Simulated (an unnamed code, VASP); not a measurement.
# Cross-check of AlP between VASP and the unnamed code, part 2 of 2

One calculation is typed for both programs; each brings its own data sets. How far apart do they land? The cell is taken from a series of runs on this material, whose earlier steps may have relaxed, scaled, displaced or heated it; both programs get it as it stands.

VASP 6.6.1 and the unnamed code.

So far: Starting point; the unnamed code: zone-centre phonons, LDA.

## (3) VASP: zone-centre phonons, LDA

Level of this step: LDA; plane waves and PAW (Al, P) (VASP).

The same cell, functional (in two slightly different forms) and mesh now go to VASP, with its own data sets.

Lines of VASP's logs that name or quote its potential files are left out.

INCAR

```
SYSTEM = AlP
PREC = Accurate
ENCUT = 500
EDIFF = 1E-08
NELM = 120
ISMEAR = 0
SIGMA = 0.01
LREAL = .FALSE.
ALGO = Normal
GGA = PW92
NBANDS = 10
LORBIT = 11
LWAVE = .FALSE.
LCHARG = .FALSE.
ISIF = 2
IBRION = 8
LEPSILON = .TRUE.
LASPH = .TRUE.
GGA_COMPAT = .FALSE.
EFERMI = MIDGAP
```

POSCAR

```
AlP
1.0
    0.0000000000      2.7225221522      2.7225221522
    2.7225221522      0.0000000000      2.7225221522
    2.7225221522      2.7225221522      0.0000000000
Al P
1 1
Direct
    0.0000000000      0.0000000000      0.0000000000
    0.2500000000      0.2500000000      0.2500000000
```

KPOINTS

```
Automatic mesh
0
Gamma
4 4 4
0 0 0
```

PAW data sets: Al and P (LDA family, release 64).

The run is started by

```bash
$ mpirun -np 1 vasp_std
```

Numbers of over 12 decimals in the logs are rounded to 6 here.

Log:

```text
[banner, memory and clock lines left out]
running    1 mpi-ranks, on    1 nodes
 distrk:  each k-point on    1 cores,    1 groups
 distr:  one band on    1 cores,    1 groups

 POSCAR found type information on POSCAR AlP
 POSCAR found :  2 types and       2 ions
|                                                                             |
|               ----> ADVICE to this user running VASP <----                  |
|                                                                             |
|     You enforced a specific xc type in the INCAR file but a different       |
|     [... a line on the potential file left out ...]
|     I HOPE YOU KNOW WHAT YOU ARE DOING!                                     |
|                                                                             |

 LDA part: xc-table for (Slater(with rela. corr.)+PW92), standard interpolation
 POSCAR, INCAR and KPOINTS ok, starting setup
 FFT: planning ... GRIDC
 FFT: planning ... GRID_SOFT
 FFT: planning ... GRID
 WAVECAR not read
 entering main loop
       N       E                     dE             d eps       ncg     rms          rms(c)
DAV:   1     0.132406038589E+02    0.13241E+02   -0.31303E+03   160   0.592E+02
DAV:   2    -0.107995778887E+02   -0.24040E+02   -0.23399E+02   222   0.987E+01
DAV:   3    -0.117664868988E+02   -0.96691E+00   -0.96562E+00   206   0.199E+01
[... 6 lines left out ...]
DAV:  10    -0.113035938758E+02   -0.19178E-04   -0.49112E-05   194   0.394E-02    0.183E-02
DAV:  11    -0.113035960412E+02   -0.21653E-05   -0.42679E-06   206   0.119E-02    0.124E-02
DAV:  12    -0.113035958440E+02    0.19713E-06   -0.15358E-06   190   0.536E-03    0.259E-03
DAV:  13    -0.113035958326E+02    0.11438E-07   -0.63775E-08   192   0.142E-03    0.173E-03
DAV:  14    -0.113035958311E+02    0.14807E-08   -0.61210E-09    96   0.411E-04
   1 F= -.11303596E+02 E0= -.11303596E+02  d E =0.000000E+00
 Linear response reoptimize wavefunctions to high precision
DAV:   1    -0.113035958308E+02    0.30332E-09   -0.23588E-09   194   0.246E-04
DAV:   2    -0.113035958309E+02   -0.76227E-10   -0.43648E-11    92   0.491E-05
 Linear response G [H, r] |phi>, progress :
  Direction:   1
       N       E                     dE             d eps       ncg     rms
RMM:   1    -0.455275466966E+02   -0.45528E+02   -0.43767E+01   386   0.437E+01
RMM:   2    -0.382415926995E+02    0.72860E+01   -0.36836E+00   274   0.122E+01
RMM:   3    -0.382558177935E+02   -0.14225E-01   -0.91846E-02   274   0.202E+00
RMM:   4    -0.382561040637E+02   -0.28627E-03   -0.18123E-03   275   0.321E-01
RMM:   5    -0.382561442691E+02   -0.40205E-04   -0.59533E-05   277   0.560E-02
RMM:   6    -0.382561467775E+02   -0.25084E-05   -0.29244E-06   287   0.117E-02
RMM:   7    -0.382561470293E+02   -0.25181E-06   -0.19494E-07   288   0.302E-03
RMM:   8    -0.382561470673E+02   -0.37960E-07    0.57977E-06   290   0.146E-03
RMM:   9    -0.382561471809E+02   -0.11363E-06    0.78459E-06   242   0.113E-03
RMM:  10    -0.382561471300E+02    0.50923E-07    0.69069E-05   193   0.107E-03
RMM:  11    -0.382561471123E+02    0.17679E-07    0.18913E-04   169   0.106E-03
RMM:  12    -0.382561471358E+02   -0.23525E-07   -0.52571E-05   163   0.103E-03
 Linear response G [H, r] |phi>, progress :
  Direction:   2
       N       E                     dE             d eps       ncg     rms
RMM:   1    -0.464987915410E+02   -0.46499E+02   -0.67989E+01   381   0.431E+01
RMM:   2    -0.383448105560E+02    0.81540E+01   -0.34107E+00   274   0.116E+01
RMM:   3    -0.383510514036E+02   -0.62408E-02   -0.85474E-02   274   0.190E+00
RMM:   4    -0.383510699583E+02   -0.18555E-04   -0.17223E-03   273   0.306E-01
RMM:   5    -0.383511038550E+02   -0.33897E-04   -0.52845E-05   281   0.535E-02
RMM:   6    -0.383511061909E+02   -0.23359E-05   -0.18577E-06   285   0.113E-02
RMM:   7    -0.383511064256E+02   -0.23467E-06   -0.12643E-07   295   0.311E-03
RMM:   8    -0.383511064641E+02   -0.38526E-07    0.73965E-07   288   0.162E-03
RMM:   9    -0.383511063133E+02    0.15080E-06   -0.39891E-06   236   0.131E-03
RMM:  10    -0.383511063529E+02   -0.39576E-07    0.42632E-05   191   0.125E-03
RMM:  11    -0.383511063468E+02    0.60447E-08   -0.75790E-06   165   0.121E-03
RMM:  12    -0.383511063484E+02   -0.16090E-08   -0.18973E-05   161   0.121E-03
 Linear response G [H, r] |phi>, progress :
  Direction:   3
[...]
RMM:  10    -0.226190759192E+02   -0.45853E-07    0.83268E-05   204   0.116E-03
RMM:  11    -0.226190759238E+02   -0.46335E-08   -0.28031E-05   177   0.112E-03
RMM:  12    -0.226190759287E+02   -0.48187E-08    0.32609E-05   151   0.111E-03
RMM:  13    -0.226190759209E+02    0.77338E-08   -0.45196E-05   146   0.111E-03
 Linear response to external field (no local field effect), progress :
  Direction:   1
[...]
RMM:   6    -0.134692875973E+01   -0.37982E-03   -0.28443E-05   616   0.364E-02    0.308E-02
RMM:   7    -0.134761809014E+01   -0.68933E-03   -0.13318E-06   613   0.969E-03    0.134E-03
RMM:   8    -0.134765648146E+01   -0.38391E-04   -0.10820E-07   653   0.158E-03    0.596E-04
RMM:   9    -0.134765901141E+01   -0.25299E-05    0.14131E-07   634   0.518E-04    0.292E-04
RMM:  10    -0.134766106855E+01   -0.20571E-05    0.63124E-07   582   0.138E-04    0.231E-05
RMM:  11    -0.134766062565E+01    0.44290E-06    0.16840E-06   395   0.101E-04    0.696E-06
 change of polarisation eV/A/(eV/A) component  1 :     2.525     0.977     0.294
 dielectric tensor                  component  1 :    12.323     4.382     1.320
 Linear response to external field, progress :
  Direction:   2
       N       E                     dE             d eps       ncg     rms          rms(c)
RMM:   1    -0.132699698347E+01   -0.13270E+01   -0.63697E+00   796   0.367E+00
RMM:   2    -0.136629959338E+01   -0.39303E-01   -0.20791E-02   599   0.759E-01    0.172E+00
RMM:   3    -0.129952157784E+01    0.66778E-01   -0.44908E-02   580   0.934E-01    0.909E-01
RMM:   4    -0.132631097230E+01   -0.26789E-01   -0.29726E-02   597   0.799E-01    0.230E-01
RMM:   5    -0.134653611469E+01   -0.20225E-01   -0.12894E-03   592   0.215E-01    0.606E-02
RMM:   6    -0.134693472428E+01   -0.39861E-03   -0.28203E-05   615   0.364E-02    0.304E-02
RMM:   7    -0.134761831620E+01   -0.68359E-03   -0.12975E-06   613   0.962E-03    0.133E-03
RMM:   8    -0.134765565190E+01   -0.37336E-04   -0.10437E-07   657   0.158E-03    0.605E-04
RMM:   9    -0.134765825732E+01   -0.26054E-05    0.43164E-08   636   0.518E-04    0.286E-04
RMM:  10    -0.134766030219E+01   -0.20449E-05    0.77775E-08   584   0.139E-04    0.216E-05
RMM:  11    -0.134765983237E+01    0.46982E-06   -0.85671E-07   391   0.103E-04    0.644E-06
 change of polarisation eV/A/(eV/A) component  2 :     0.977     2.525     0.290
 dielectric tensor                  component  2 :     4.381    12.323     1.302
 Linear response to external field, progress :
  Direction:   3
       N       E                     dE             d eps       ncg     rms          rms(c)
RMM:   1    -0.132682652872E+01   -0.13268E+01   -0.63679E+00   796   0.366E+00
RMM:   2    -0.136629771905E+01   -0.39471E-01   -0.20881E-02   599   0.761E-01    0.172E+00
RMM:   3    -0.129952609107E+01    0.66772E-01   -0.45005E-02   580   0.934E-01    0.909E-01
RMM:   4    -0.132631578930E+01   -0.26790E-01   -0.29792E-02   597   0.799E-01    0.230E-01
RMM:   5    -0.134654683389E+01   -0.20231E-01   -0.12909E-03   593   0.215E-01    0.608E-02
RMM:   6    -0.134692870348E+01   -0.38187E-03   -0.28343E-05   616   0.364E-02    0.308E-02
RMM:   7    -0.134761794163E+01   -0.68924E-03   -0.13356E-06   610   0.969E-03    0.134E-03
RMM:   8    -0.134765620459E+01   -0.38263E-04   -0.13415E-07   654   0.157E-03    0.596E-04
RMM:   9    -0.134765873310E+01   -0.25285E-05   -0.90669E-08   630   0.518E-04    0.293E-04
RMM:  10    -0.134766078432E+01   -0.20512E-05   -0.15963E-07   583   0.137E-04    0.231E-05
RMM:  11    -0.134766035284E+01    0.43148E-06    0.10035E-06   398   0.101E-04    0.722E-06
 change of polarisation eV/A/(eV/A) component  3 :     0.733     0.539     2.525
 dielectric tensor                  component  3 :     3.287     2.415    12.323
 Linear response DOF=           2
 Linear response progress:
  Degree of freedom:   1/  2
       N       E                     dE             d eps       ncg     rms          rms(c)
RMM:   1    -0.692431628959E-02   -0.69243E-02    0.99479E-04   823   0.569E-01
RMM:   2    -0.592929532914E-02    0.99502E-03   -0.30978E-04   575   0.129E-01    0.684E-02
RMM:   3    -0.587248701396E-02    0.56808E-04   -0.60971E-06   595   0.292E-02    0.402E-02
RMM:   4    -0.586327589541E-02    0.92111E-05    0.27744E-05   577   0.266E-02    0.635E-03
RMM:   5    -0.585891138132E-02    0.43645E-05   -0.32566E-06   603   0.627E-03    0.901E-04
RMM:   6    -0.585643311427E-02    0.24783E-05    0.19059E-06   621   0.106E-03    0.394E-04
RMM:   7    -0.585493116218E-02    0.15020E-05    0.16324E-06   617   0.378E-04    0.780E-05
RMM:   8    -0.585511411429E-02   -0.18295E-06   -0.31634E-07   641   0.781E-05    0.283E-05
RMM:   9    -0.585510407731E-02    0.10037E-07   -0.29181E-07   647   0.312E-05    0.290E-06
RMM:  10    -0.585511411282E-02   -0.10036E-07   -0.44916E-07   673   0.153E-05    0.134E-06
RMM:  11    -0.585509771590E-02    0.16397E-07   -0.27990E-07   547   0.129E-05    0.195E-07
RMM:  12    -0.585509048842E-02    0.72275E-08   -0.22774E-07   360   0.123E-05    0.706E-08
 first order change of Fermi-energy  -0.92435E+00
 force on displaced ion       1 direction 1 : -10.194  -0.000  -0.000
 Born effective charge ion    1 direction 1 :   1.997   0.000   0.000
 Linear response progress:
  Degree of freedom:   2/  2
       N       E                     dE             d eps       ncg     rms          rms(c)
RMM:   1    -0.501571391122E-01   -0.50157E-01    0.41295E-02   825   0.148E+00
RMM:   2    -0.492102104710E-01    0.94693E-03    0.14632E-04   578   0.201E-01    0.117E-01
RMM:   3    -0.495606166405E-01   -0.35041E-03   -0.70263E-06   589   0.589E-02    0.622E-02
[... 8 lines left out ...]
RMM:  12    -0.500464472475E-01   -0.43498E-07    0.27395E-06   592   0.571E-05    0.330E-07
RMM:  13    -0.500464421782E-01    0.50693E-08    0.29103E-06   374   0.564E-05    0.157E-07
RMM:  14    -0.500464467487E-01   -0.45705E-08    0.28346E-06   322   0.564E-05    0.224E-08
 first order change of Fermi-energy   0.92466E+00
 force on displaced ion       2 direction 1 : -10.197   0.000   0.000
 Born effective charge ion    2 direction 1 :  -3.366   0.000   0.000
 Born effective charges drift removed
 Linear response finished
```

OUTCAR, selected parts (step 3):

```text
ion  position               nearest neighbor table
   1  0.000  0.000  0.000-   2 2.36   2 2.36   2 2.36   2 2.36
   2  0.250  0.250  0.250-   1 2.36   1 2.36   1 2.36   1 2.36

  LATTYP: Found a face centered cubic cell.
 ALAT       =     5.4450443044

 Subroutine GETGRP returns: Found 24 space group operations
 (whereof 24 operations were pure point group operations)

The static configuration has the point symmetry T_d .

 Found      8 irreducible k-points:

   k-points           NKPTS =      8   k-points in BZ     NKDIM =      8   number of bands    NBANDS=     10

   dimension x,y,z NGX =    28 NGY =   28 NGZ =   28
   dimension x,y,z NGXF=    56 NGYF=   56 NGZF=   56

   ENCUT  =  500.0 eV  36.75 Ry    6.06 a.u.   7.02  7.02  7.02*2*pi/ulx,y,z

   NELECT =       8.0000    total number of electrons

 k-points in reciprocal lattice and weights: Automatic mesh
   0.00000000  0.00000000  0.00000000       0.016
   0.25000000  0.00000000  0.00000000       0.125
   0.50000000  0.00000000  0.00000000       0.062
   0.25000000  0.25000000  0.00000000       0.094
   0.50000000  0.25000000  0.00000000       0.375
  -0.25000000  0.25000000  0.00000000       0.188
   0.50000000  0.50000000  0.00000000       0.047
  -0.25000000  0.50000000  0.25000000       0.094

 average (electrostatic) potential at core
       1 -73.2103       2 -83.5939

  Total       -0.0311388     -0.0311388     -0.0311388      0.0000000      0.0000000     -0.0000000
  in kB       -1.2361421     -1.2361421     -1.2361421      0.0000000      0.0000000     -0.0000000
  external PRESSURE =      -1.2361421 kB  Pullay stress =       0.0000000 kB

  energy-cutoff  :      500.00
  volume of cell :       40.36
      direct lattice vectors                 reciprocal lattice vectors
     0.000000000  2.722522152  2.722522152    -0.183653235  0.183653235  0.183653235
     2.722522152  0.000000000  2.722522152     0.183653235 -0.183653235  0.183653235
     2.722522152  2.722522152  0.000000000     0.183653235  0.183653235 -0.183653235

 POSITION                                       TOTAL-FORCE (eV/Angst)
 -----------------------------------------------------------------------------------
      0.00000      0.00000      0.00000         0.000000      0.000000      0.000000
      1.36126      1.36126      1.36126        -0.000000     -0.000000     -0.000000
 -----------------------------------------------------------------------------------
    total drift:                               -0.000000     -0.000000      0.000000

 MACROSCOPIC STATIC DIELECTRIC TENSOR (including local field effects in DFT)
 ------------------------------------------------------
          12.322961     0.000000    -0.000000
           0.000000    12.322961    -0.000000
           0.000000     0.000000    12.322961
 ------------------------------------------------------

 PIEZOELECTRIC TENSOR (including local field effects)  for field in x, y, z        (C/m^2)
          XX          YY          ZZ          XY          YZ          ZX
  --------------------------------------------------------------------------------
  x     0.00000     0.00000     0.00000     0.00000    -0.76256     0.00000
  y    -0.00000     0.00000    -0.00000     0.00000     0.00000    -0.76256
  z    -0.00000    -0.00000     0.00000    -0.76256     0.00000    -0.00000

 BORN EFFECTIVE CHARGES (including local field effects) (in |e|, cummulative output)
 ---------------------------------------------------------------------------------
 ion    1
    1     2.67958     0.00000    -0.00000
    2     0.00000     2.67958     0.00000
    3    -0.00000     0.00000     2.67958
 ion    2
    1    -2.67958     0.00000     0.00000
    2     0.00000    -2.67958    -0.00000
    3     0.00000    -0.00000    -2.67958

 Eigenvectors and eigenvalues of the dynamical matrix
 ----------------------------------------------------

   1 f  =   13.145382 THz    82.594870 2PiTHz  438.482739 cm-1    54.364906 meV
             X         Y         Z           dx          dy          dz
      0.000000  0.000000  0.000000     0.000000    0.731009    0.000000
      1.361261  1.361261  1.361261     0.000000   -0.682368    0.000000

   2 f  =   13.145382 THz    82.594870 2PiTHz  438.482739 cm-1    54.364906 meV
             X         Y         Z           dx          dy          dz
      0.000000  0.000000  0.000000     0.731009    0.000000    0.000000
      1.361261  1.361261  1.361261    -0.682368    0.000000    0.000000

   3 f  =   13.145382 THz    82.594870 2PiTHz  438.482739 cm-1    54.364906 meV
             X         Y         Z           dx          dy          dz
      0.000000  0.000000  0.000000     0.000000    0.000000    0.731009
      1.361261  1.361261  1.361261     0.000000    0.000000   -0.682368

   4 f/i=    0.000997 THz     0.006267 2PiTHz    0.033272 cm-1     0.004125 meV
             X         Y         Z           dx          dy          dz
      0.000000  0.000000  0.000000    -0.682368    0.000000    0.000000
      1.361261  1.361261  1.361261    -0.731009    0.000000    0.000000

   5 f/i=    0.000997 THz     0.006267 2PiTHz    0.033272 cm-1     0.004125 meV
             X         Y         Z           dx          dy          dz
      0.000000  0.000000  0.000000     0.000000   -0.682368    0.000000
      1.361261  1.361261  1.361261     0.000000   -0.731009    0.000000

   6 f/i=    0.000997 THz     0.006267 2PiTHz    0.033272 cm-1     0.004125 meV
             X         Y         Z           dx          dy          dz
      0.000000  0.000000  0.000000     0.000000    0.000000   -0.682368
      1.361261  1.361261  1.361261     0.000000    0.000000   -0.731009

 MACROSCOPIC STATIC DIELECTRIC TENSOR IONIC CONTRIBUTION
 ------------------------------------------------------
           3.157489    -0.000000    -0.000000
          -0.000000     3.157489     0.000000
          -0.000000     0.000000     3.157489
 ------------------------------------------------------

 ELASTIC MODULI CONTR FROM IONIC RELAXATION (kBar)
 Direction    XX          YY          ZZ          XY          YZ          ZX
 --------------------------------------------------------------------------------
 XX          -0.0000     -0.0000     -0.0000     -0.0000     -0.0000      0.0000
 YY          -0.0000     -0.0000     -0.0000     -0.0000     -0.0000     -0.0000
 ZZ          -0.0000     -0.0000     -0.0000     -0.0000     -0.0000      0.0000
 XY          -0.0000     -0.0000     -0.0000   -242.4522      0.0000      0.0000
 YZ          -0.0000     -0.0000     -0.0000      0.0000   -242.4522     -0.0000
 ZX           0.0000     -0.0000      0.0000      0.0000     -0.0000   -242.4522
 --------------------------------------------------------------------------------

 PIEZOELECTRIC TENSOR IONIC CONTR  for field in x, y, z        (C/m^2)
          XX          YY          ZZ          XY          YZ          ZX
  --------------------------------------------------------------------------------
  x     0.00000     0.00000     0.00000    -0.00000     0.82330     0.00000
  y    -0.00000     0.00000    -0.00000    -0.00000    -0.00000     0.82330
  z     0.00000     0.00000     0.00000     0.82330     0.00000    -0.00000
```

## (4) Side by side

Known differences besides the potentials themselves: fixed occupations in the unnamed code, narrow Gaussian smearing in VASP; VASP's response is taken on the typed mesh, the unnamed code refines its own for the field response alone; the cutoff is 260 eV in the unnamed code and 500 eV in VASP; VASP's log shows a relativistic correction to its local exchange, the unnamed code's none; the unnamed code's log warns that its cutoff lies below the recommended one. Total energies have different zeros and are not compared.

Compared:

| quantity | unnamed code | VASP | difference |
| --- | --- | --- | --- |
| ε∞ xx | 8.33 | 12.32 | -32.38 % |
| ε∞ yy | 8.33 | 12.32 | -32.38 % |
| ε∞ zz | 8.33 | 12.32 | -32.38 % |
| Born charge of Al1 (mean of the diagonal) (e) | 2.25 | 2.68 | -0.43 |
| Born charge of P2 (mean of the diagonal) (e) | -2.25 | -2.68 | +0.43 |
| optical mode 1 to 3 (cm⁻¹) | 437.6 | 438.5 | -0.21 % |

Modes are paired by rising frequency, not by their patterns, so a pair may set unlike modes beside each other; they are those without the splitting of longitudinal modes.

## (5) Summary of results

- difference in ε∞ xx (zone-centre phonons, LDA): -32 %

**Reading.** The difference in ε∞ xx is -32 % (zone-centre phonons, LDA), beyond the 5 % picked in this series as the mark of a large difference. What causes the difference of the zone-centre phonons, LDA pair stays open here; the unnamed code's own log doubts the convergence of this run. Such differences can come from data sets, numerical settings and the points named under the comparisons, not from the functional's error against experiment.

## Rerun: too coarse a k mesh for the dielectric tensor

The dielectric tensor of VASP's phonon run in step 3 comes from a 4×4×4 mesh. It converges far more slowly with the k mesh than the energy does, because the transitions with the least energy weigh most and often lie in a small part of the zone. VASP doesn't warn of that, so only denser meshes can show it.

The rerun has a denser mesh (without the modes, to save time). Changes to INCAR:

```diff
-IBRION = 8
```

KPOINTS:

```
Automatic mesh
0
Gamma
16 16 16
0 0 0
```

VASP rounds the bands to 16 for these ranks. Before and after:

| run | k mesh | ε∞ xx | Born charge xx of the first Al (e) | Born charge xx of the first P (e) |
| --- | --- | --- | --- | --- |
| first run | 4×4×4 | 12.323 | 2.680 | -2.680 |
| the same again | 4×4×4 | 12.323 | 2.680 | -2.680 |
| test | 6×6×6 | 9.331 | 2.308 | -2.308 |
| test | 8×8×8 | 8.596 | 2.235 | -2.235 |
| test | 12×12×12 | 8.359 | 2.217 | -2.217 |
| rerun | 16×16×16 | 8.345 | 2.216 | -2.216 |

The last two rows agree within 0.015 in ε∞ and 0.001 e, so these results are converged in this setting to about that. The first run was on 1 MPI rank of Intel Xeon Platinum 8259CL at 2.50GHz (Skylake/Cascade Lake), shared host. The new runs used another build of VASP 6.6.1, on 8 MPI ranks of AMD EPYC (Zen 3) in a virtual machine, shared host.

ε∞ xx goes from 12.323 to 8.345 (-32.3 %), the Born charge xx of the first Al goes from 2.680 to 2.216 e (-17.3 %) and the Born charge xx of the first P goes from -2.680 to -2.216 e (-17.3 %). These values supersede the first ones. Other numbers and conclusions above still rest on the first settings, and may be off too.

Beside the unnamed code, whose run is unchanged and keeps its own mesh (differences are the unnamed code less VASP):

| quantity | unnamed code | VASP, first | VASP, rerun | difference, first | difference, rerun |
| --- | --- | --- | --- | --- | --- |
| ε∞ xx | 8.332 | 12.323 | 8.345 | -3.991 | -0.012 |
| mean Born charge of the first Al (e) | 2.246 | 2.680 | 2.216 | -0.434 | +0.029 |
| mean Born charge of the first P (e) | -2.246 | -2.680 | -2.216 | +0.434 | -0.029 |

The rerun lies closer to the unnamed code in every row, so VASP's set-up was at least part of the first difference there.

[Lines on the potential files, build, host, timing and source positions are cut from VASP's logs without a mark.]

[Logs are printed without paths, hosts, clocks, repeated set-up lines and the standing remarks that a program may print on its own settings, such as how far it seeks lower states.]

[Hosts, paths, dates, database ids (printed as entryN), source tags and the programs' standing remarks are cut or masked in the printed files.]

[VASP runs that did not converge can be left out without a line of their own.]
